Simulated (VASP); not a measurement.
# CdTe (F-43m) in VASP: G0W0 quasiparticle levels with PBE

Aim: the G0W0 quasiparticle levels of CdTe with PBE.

Everything below comes from runs of VASP 6.6.1. Logs are shortened: lines on timing, memory, paths and dates and some standing lists are left out, and cuts for length are marked.

## (1) The cell of the first run

It takes space group F-43m (No. 216, cubic). The conventional cell has a = 6.560 Å, b = 6.560 Å, c = 6.560 Å, α = 90.00°, β = 90.00°, γ = 90.00°. Within 3.7 Å of Cd (site symmetry -43m) lie 4 Te at 2.84 Å. Within 3.7 Å of Te (site symmetry -43m) lie 4 Cd at 2.84 Å.

## (2) G0W0 quasiparticle levels, PBE

POSCAR reads:

```
CdTe
1.0
    0.0000000000      3.2799012430      3.2799012430
    3.2799012430      0.0000000000      3.2799012430
    3.2799012430      3.2799012430      0.0000000000
Cd Te
1 1
Direct
    0.0000000000      0.0000000000      0.0000000000
    0.2500000000      0.2500000000      0.2500000000
```

INCAR.step1 reads:

```
PREC = Accurate
ENCUT = 500
EDIFF = 1E-8
ISMEAR = 0
SIGMA = 0.01
LREAL = False
LASPH = True
NELM = 60
ALGO = Normal
LWAVE = True
LCHARG = False
GGA = PE
```

INCAR.step2 reads:

```
PREC = Accurate
ENCUT = 500
EDIFF = 1E-8
ISMEAR = 0
SIGMA = 0.01
LREAL = False
LASPH = True
NELM = 1
ALGO = Exact
LWAVE = True
LCHARG = False
GGA = PE
NBANDS = 39
LOPTICS = True
ISTART = 1
```

INCAR.step3 reads:

```
PREC = Accurate
ENCUT = 500
EDIFF = 1E-8
ISMEAR = 0
SIGMA = 0.01
LREAL = False
LASPH = True
ALGO = EVGW0
LWAVE = False
LCHARG = False
GGA = PE
NELMGW = 1
NBANDS = 39
ENCUTGW = 60
NOMEGA = 48
PRECFOCK = Fast
ISTART = 1
NBANDSGW = 17
```

KPOINTS reads:

```
Automatic mesh
0
Gamma
  2 2 2
```

Potentials or basis: VASP PAW PBE potentials, release 64 (Cd_GW, Te_GW).

Command:

```console
> cat potpaw_PBE.64/Cd_GW/POTCAR potpaw_PBE.64/Te_GW/POTCAR > POTCAR
> cp INCAR.step1 INCAR
> mpirun -np 1 vasp_std > vasp.out
> cp INCAR.step2 INCAR
> mpirun -np 1 vasp_std > vasp.out
> cp INCAR.step3 INCAR
> mpirun -np 1 vasp_std > vasp.out
```

OUTCAR:

```text
PREC = Accurate
   ENCUT = 500
   EDIFF = 1E-8
   ISMEAR = 0
   LREAL = False
   LASPH = True
   GGA = PE
   NELMGW = 1
   ENCUTGW = 60
   PRECFOCK = Fast
   ISTART = 1

 ion  position               nearest neighbor table
   1  0.000  0.000  0.000-   2 2.84   2 2.84   2 2.84   2 2.84
   2  0.250  0.250  0.250-   1 2.84   1 2.84   1 2.84   1 2.84

  LATTYP: Found a face centered cubic cell.
 ALAT       =     6.5598024860

  Lattice vectors:

 A1 = (   0.0000000000,   3.2799012430,   3.2799012430)
 A2 = (   3.2799012430,   0.0000000000,   3.2799012430)
 A3 = (   3.2799012430,   3.2799012430,   0.0000000000)

Analysis of symmetry for initial positions (statically):
=====================================================================
 Subroutine PRICEL returns:
 Original cell was already a primitive cell.

 Routine SETGRP: Setting up the symmetry group for a
 face centered cubic supercell.

 Subroutine GETGRP returns: Found 24 space group operations
 (whereof 24 operations were pure point group operations)
 out of a pool of 48 trial point group operations.

The static configuration has the point symmetry T_d .

Analysis of symmetry for dynamics (positions and initial velocities):
=====================================================================
 Subroutine PRICEL returns:
 Original cell was already a primitive cell.

 Routine SETGRP: Setting up the symmetry group for a
 face centered cubic supercell.

 Subroutine GETGRP returns: Found 24 space group operations
 (whereof 24 operations were pure point group operations)
 out of a pool of 48 trial point group operations.

The dynamic configuration has the point symmetry T_d .

 Subroutine INISYM returns: Found 24 space group operations
 (whereof 24 operations are pure point group operations),
 and found     1 'primitive' translations

----------------------------------------------------------------------------------------

                                     Primitive cell

  volume of cell :      70.5687

  direct lattice vectors                    reciprocal lattice vectors
     0.000000000  3.279901243  3.279901243    -0.152443614  0.152443614  0.152443614
     3.279901243  0.000000000  3.279901243     0.152443614 -0.152443614  0.152443614
     3.279901243  3.279901243  0.000000000     0.152443614  0.152443614 -0.152443614

  length of vectors
     4.638480821  4.638480821  4.638480821     0.264040085  0.264040085  0.264040085

  position of ions in fractional coordinates (direct lattice)
     0.000000000  0.000000000  0.000000000
     0.250000000  0.250000000  0.250000000

  ion indices of the primitive-cell ions
   primitive index   ion index
                 1           1
                 2           2

----------------------------------------------------------------------------------------

 KPOINTS: Automatic mesh

Automatic generation of k-mesh.
 Grid dimensions read from file:
 generate k-points for:    2    2    2

 Generating k-lattice:

  Cartesian coordinates                     Fractional coordinates (reciprocal lattice)
    -0.076221807  0.076221807  0.076221807     0.500000000  0.000000000  0.000000000
     0.076221807 -0.076221807  0.076221807     0.000000000  0.500000000  0.000000000
     0.076221807  0.076221807 -0.076221807     0.000000000  0.000000000  0.500000000

  Length of vectors
     0.132020043  0.132020043  0.132020043

  Shift w.r.t. Gamma in fractional coordinates (k-lattice)
     0.000000000  0.000000000  0.000000000

 Subroutine IBZKPT returns following result:
 ===========================================

 Found      3 irreducible k-points:

 Following reciprocal coordinates:
            Coordinates               Weight
  0.000000  0.000000  0.000000      1.000000
  0.500000  0.000000  0.000000      4.000000
  0.500000  0.500000  0.000000      3.000000
   k-points           NKPTS =      3   k-points in BZ     NKDIM =      8   number of bands    NBANDS=     39
   number of dos      NEDOS =    301   number of ions     NIONS =      2
   total plane-waves  NPLWV =  46656
   dimension x,y,z NGX =    36 NGY =   36 NGZ =   36
   dimension x,y,z NGXF=    72 NGYF=   72 NGZF=   72
   ions per type =               1   1
   NGX,Y,Z   is equivalent  to a cutoff of  12.90, 12.90, 12.90 a.u.
   NGXF,Y,Z  is equivalent  to a cutoff of  25.81, 25.81, 25.81 a.u.
 SYSTEM =  unknown system
   PREC   = accura    normal or accurate (medium, high low for compatibility)
   ISTART =      1    job   : 0-new  1-cont  2-samecut
   ICHARG =      0    charge: 1-file 2-atom 10-const
   ISPIN  =      1    spin polarized calculation?
   LNONCOLLINEAR =      F non collinear calculations
   LSORBIT =      F    spin-orbit coupling
   LASPH  =      T    aspherical Exc in radial PAW
   ENCUT  =  500.0 eV  36.75 Ry    6.06 a.u.   8.46  8.46  8.46*2*pi/ulx,y,z
   NELM   =     60;   NELMIN=  2; NELMDL=  0     # of ELM steps
   EDIFF  = 0.1E-07   stopping-criterion for ELM
   LREAL  =      F    real-space projection
   EDIFFG = 0.1E-06   stopping-criterion for IOM
   NSW    =      0    number of steps for IOM
   IBRION =     -1    ionic relax: 0-MD 1-quasi-New 2-CG
   NFREE  =      0    steps in history (QN), initial steepest desc. (CG)
   ISIF   =      0    stress and relaxation
   ISYM   =      3    0-nonsym 1-usesym 2-fastsym
   POTIM  = 0.5000    time-step for ionic-motion
   TEBEG  =    0.0;   TEEND  =   0.0 temperature during run
   PSTRESS=    0.0 pullay stress
   NELECT =      18.0000    total number of electrons
   NUPDOWN=      -1.0000    fix difference up-down
   EMIN   =  10.00;   EMAX   =-10.00  energy-range for DOS
   EFERMI =   0.00;   METHOD = LEGACY
   ISMEAR =     0;   SIGMA  =   0.01  broadening in eV -4-tet -1-fermi 0-gaus
   EFERMI_NEDOS =   21; number of points for ismear=-14 and -15
   IALGO  =     38    algorithm
   IMIX   =      4    mixing-type and parameters
     AMIX     =   0.40;   BMIX     =  1.00
     AMIX_MAG =   1.60;   BMIX_MAG =  1.00
  volume/ion in A,a.u.               =      35.28       238.11
  Fermi-wavevector in a.u.,A,eV,Ry     =   1.038233  1.961976 14.666102  1.077928
  Thomas-Fermi vector in A             =   2.172708
   LORBIT       =      0    0 simple, 1 ext, 2 COOP (PROOUT), +10 PAW based schemes
   GGA     = PE    functional components
   LHFCALC =     T    Hartree Fock is set to
   PRECFOCK=fast      Normal, Fast or Accurate (Low or Medium for compatibility)
   ENCUT4O =  -1.0   cutoff for four orbital integrals eV
   NKREDX  =     1    reduce k-point grid by
   NKREDY  =     1    reduce k-point grid by
   NKREDZ  =     1    reduce k-point grid by
   AEXX    =    1.0000 exact exchange contribution
   HFSCREEN=    0.0000 screening length (either q_TF or 0.3 A-1)
   HFSCREENC=   0.0000 screening length for correlation (either q_TF or 0.3 A-1)
   ENCUTFOCK=  -1.0 apply spherical cutoff to Coloumb kernel
   IVDW    =     0    specifies the selected vdW correction
   LEPSILON=     F    determine dielectric tensor
   LRPA    =     F    only Hartree local field effects (RPA)
   LRPAFORCE           =     F    calculate RPA forces
   ENCUTGW             =  60.0    cutoff for response function in eV
   ENCUTGWSOFT         =  48.0    soft cutoff for Coulomb kernel in GW response function in eV
   ENCUTLF             =  -1.0    cutoff for local field effects
   NELMGW              =     1    number of iterations in solving QP/BSE equation
   NELMHF              =     1    number of iterations in the inner HF iteration
   NKREDLFX            =     1    NKREDLFY  =   1   NKREDLFZ  =   1
 non-spin polarized calculation
 Gauss-broadening in eV      SIGMA  =   0.01
  energy-cutoff  :      500.00
  volume of cell :       70.57
 maximum number of plane-waves:      1807
 NGX is ok and might be reduce to    36
  NGX = 18; NGY = 18; NGZ = 18
   NGX = 17   NGY = 17   NGZ = 17
 maximum number of plane-waves:        80
 NGX is ok and might be reduce to    14

 QP shifts <psi_nk| G(iteration)W_0 |psi_nk>: iteration 1
 for sc-GW calculations column KS-energies equals QP-energies in previous step
 and V_xc(KS)=  KS-energies - (<T + V_ion + V_H > + <T+V_H+V_ion>^1  + <V_x>^1)

 k-point   1 :       0.0000    0.0000    0.0000
  band No.  KS-energies  QP-energies   sigma(KS)   V_xc(KS)     V^pw_x(r,r')   Z            occupation Imag(sigma)

      1      -7.6836      -7.5267     -10.6403     -10.8852     -17.1326       0.6407       2.0000       1.0620
      2      -5.2772      -6.3094     -16.7552     -15.2829     -23.1106       0.7011       2.0000       0.3022
      3      -5.2772      -6.3094     -16.7552     -15.2829     -23.1106       0.7011       2.0000       0.3022
      4      -5.2772      -6.3094     -16.7552     -15.2829     -23.1106       0.7011       2.0000       0.3022
      5      -5.0656      -6.1159     -16.9843     -15.4899     -23.2665       0.7028       2.0000       0.2488
      6      -5.0656      -6.1159     -16.9843     -15.4899     -23.2665       0.7028       2.0000       0.2488
[... 9 lines left out ...]
     16      12.4711      13.0118      -8.0530      -8.7378      -3.8145       0.7897       0.0000      -0.2806
     17      13.1484      13.1053      -6.5235      -6.4702      -1.7741       0.8079       0.0000      -0.4201

 k-point   2 :       0.5000    0.0000    0.0000
  band No.  KS-energies  QP-energies   sigma(KS)   V_xc(KS)     V^pw_x(r,r')   Z            occupation Imag(sigma)

      1      -7.3333      -7.3508     -11.7704     -11.7435     -18.1527       0.6479       2.0000       0.8614
      2      -5.2244      -6.2633     -16.8224     -15.3455     -23.1656       0.7035       2.0000       0.2934
      3      -5.2244      -6.2633     -16.8224     -15.3455     -23.1656       0.7035       2.0000       0.2934
      4      -5.0565      -6.1103     -17.0065     -15.5143     -23.2988       0.7062       2.0000       0.2526
      5      -5.0565      -6.1103     -17.0065     -15.5143     -23.2988       0.7062       2.0000       0.2526
      6      -4.6833      -5.5958     -16.3275     -15.0639     -22.4468       0.7221       2.0000       0.3502
[... 9 lines left out ...]
     16      13.3433      13.8796      -7.7598      -8.4549      -3.2118       0.7716       0.0000      -0.3434
     17      14.2911      14.9886      -7.8694      -8.7847      -3.1918       0.7620       0.0000      -0.3871

 k-point   3 :       0.5000    0.5000    0.0000
  band No.  KS-energies  QP-energies   sigma(KS)   V_xc(KS)     V^pw_x(r,r')   Z            occupation Imag(sigma)

      1      -7.2311      -7.3089     -12.1752     -12.0560     -18.5460       0.6527       2.0000       0.8077
      2      -5.1476      -6.1812     -16.7512     -15.2783     -23.0077       0.7017       2.0000       0.2617
      3      -5.1393      -6.1963     -16.9944     -15.4976     -23.3380       0.7062       2.0000       0.2890
      4      -5.1393      -6.1963     -16.9944     -15.4976     -23.3380       0.7062       2.0000       0.2890
      5      -5.0387      -6.0884     -17.0215     -15.5334     -23.3120       0.7054       2.0000       0.2486
      6      -4.5307      -5.3730     -15.9716     -14.8264     -22.0065       0.7355       2.0000       0.3794
[... 9 lines left out ...]
     16      14.7027      15.2604      -7.9918      -8.7210      -3.5919       0.7647       0.0000      -0.3176
     17      14.7027      15.2604      -7.9918      -8.7210      -3.5919       0.7647       0.0000      -0.3176
```

Run time: 51 s. Hardware: 1 thread of Intel Xeon Platinum 8259CL at 2.50GHz (Skylake/Cascade Lake), shared host; peak memory 0.6 GiB.

Results:

```
Quasiparticle gap                                   : 1.20 eV
Least direct quasiparticle gap                      : 1.20 eV
Band gap of the starting levels on the mesh         : 0.52 eV
Least direct gap of the starting levels on the mesh : 0.52 eV
```

Caveat: the k points lie up to 0.83 Å⁻¹ apart; screening cutoff and mesh are small and nothing is extrapolated, so the quasiparticle values aren't converged; spin-orbit coupling is left out, which moves the levels of the heavy elements.

Checking the settings:

The output of the VASP run above holds a warning:

```
Automatic setting of frequency mesh for GW failed. Frequency mesh
properly not suitable for determining QP energies. Consider
increasing number of kpoints.
```

The frequency grid, with NOMEGA = 48 and OMEGAMAX left to VASP, is too coarse for a Kohn–Sham gap of 0.52 eV. The warning speaks of k-points, but it appears when OMEGAMAX/NOMEGA is more than about half the Kohn–Sham gap, and a denser frequency grid ends it on the same k mesh.

The run was repeated with these lines in the INCAR, and nothing else changed:

```
NOMEGA = 128
OMEGAMAX = 30
```

The warning no longer appears. A third run, with NOMEGA = 224, tests whether that is enough.

|  | first run | second run | third run |
| --- | --- | --- | --- |
| quasiparticle gap (eV) | 1.20 | 1.21 | 1.20 |

Here the coarse grid did little harm: the three gaps lie within 0.01 eV. That could only be known by checking. The k mesh, the bands and the response cutoff are unchanged, so this says nothing about their convergence.

All runs used VASP 6.6.1, the later ones in a build with local bug fixes that don't change this comparison. The second took 46 s on one core of an Intel Xeon 6975P-C, on a shared host.
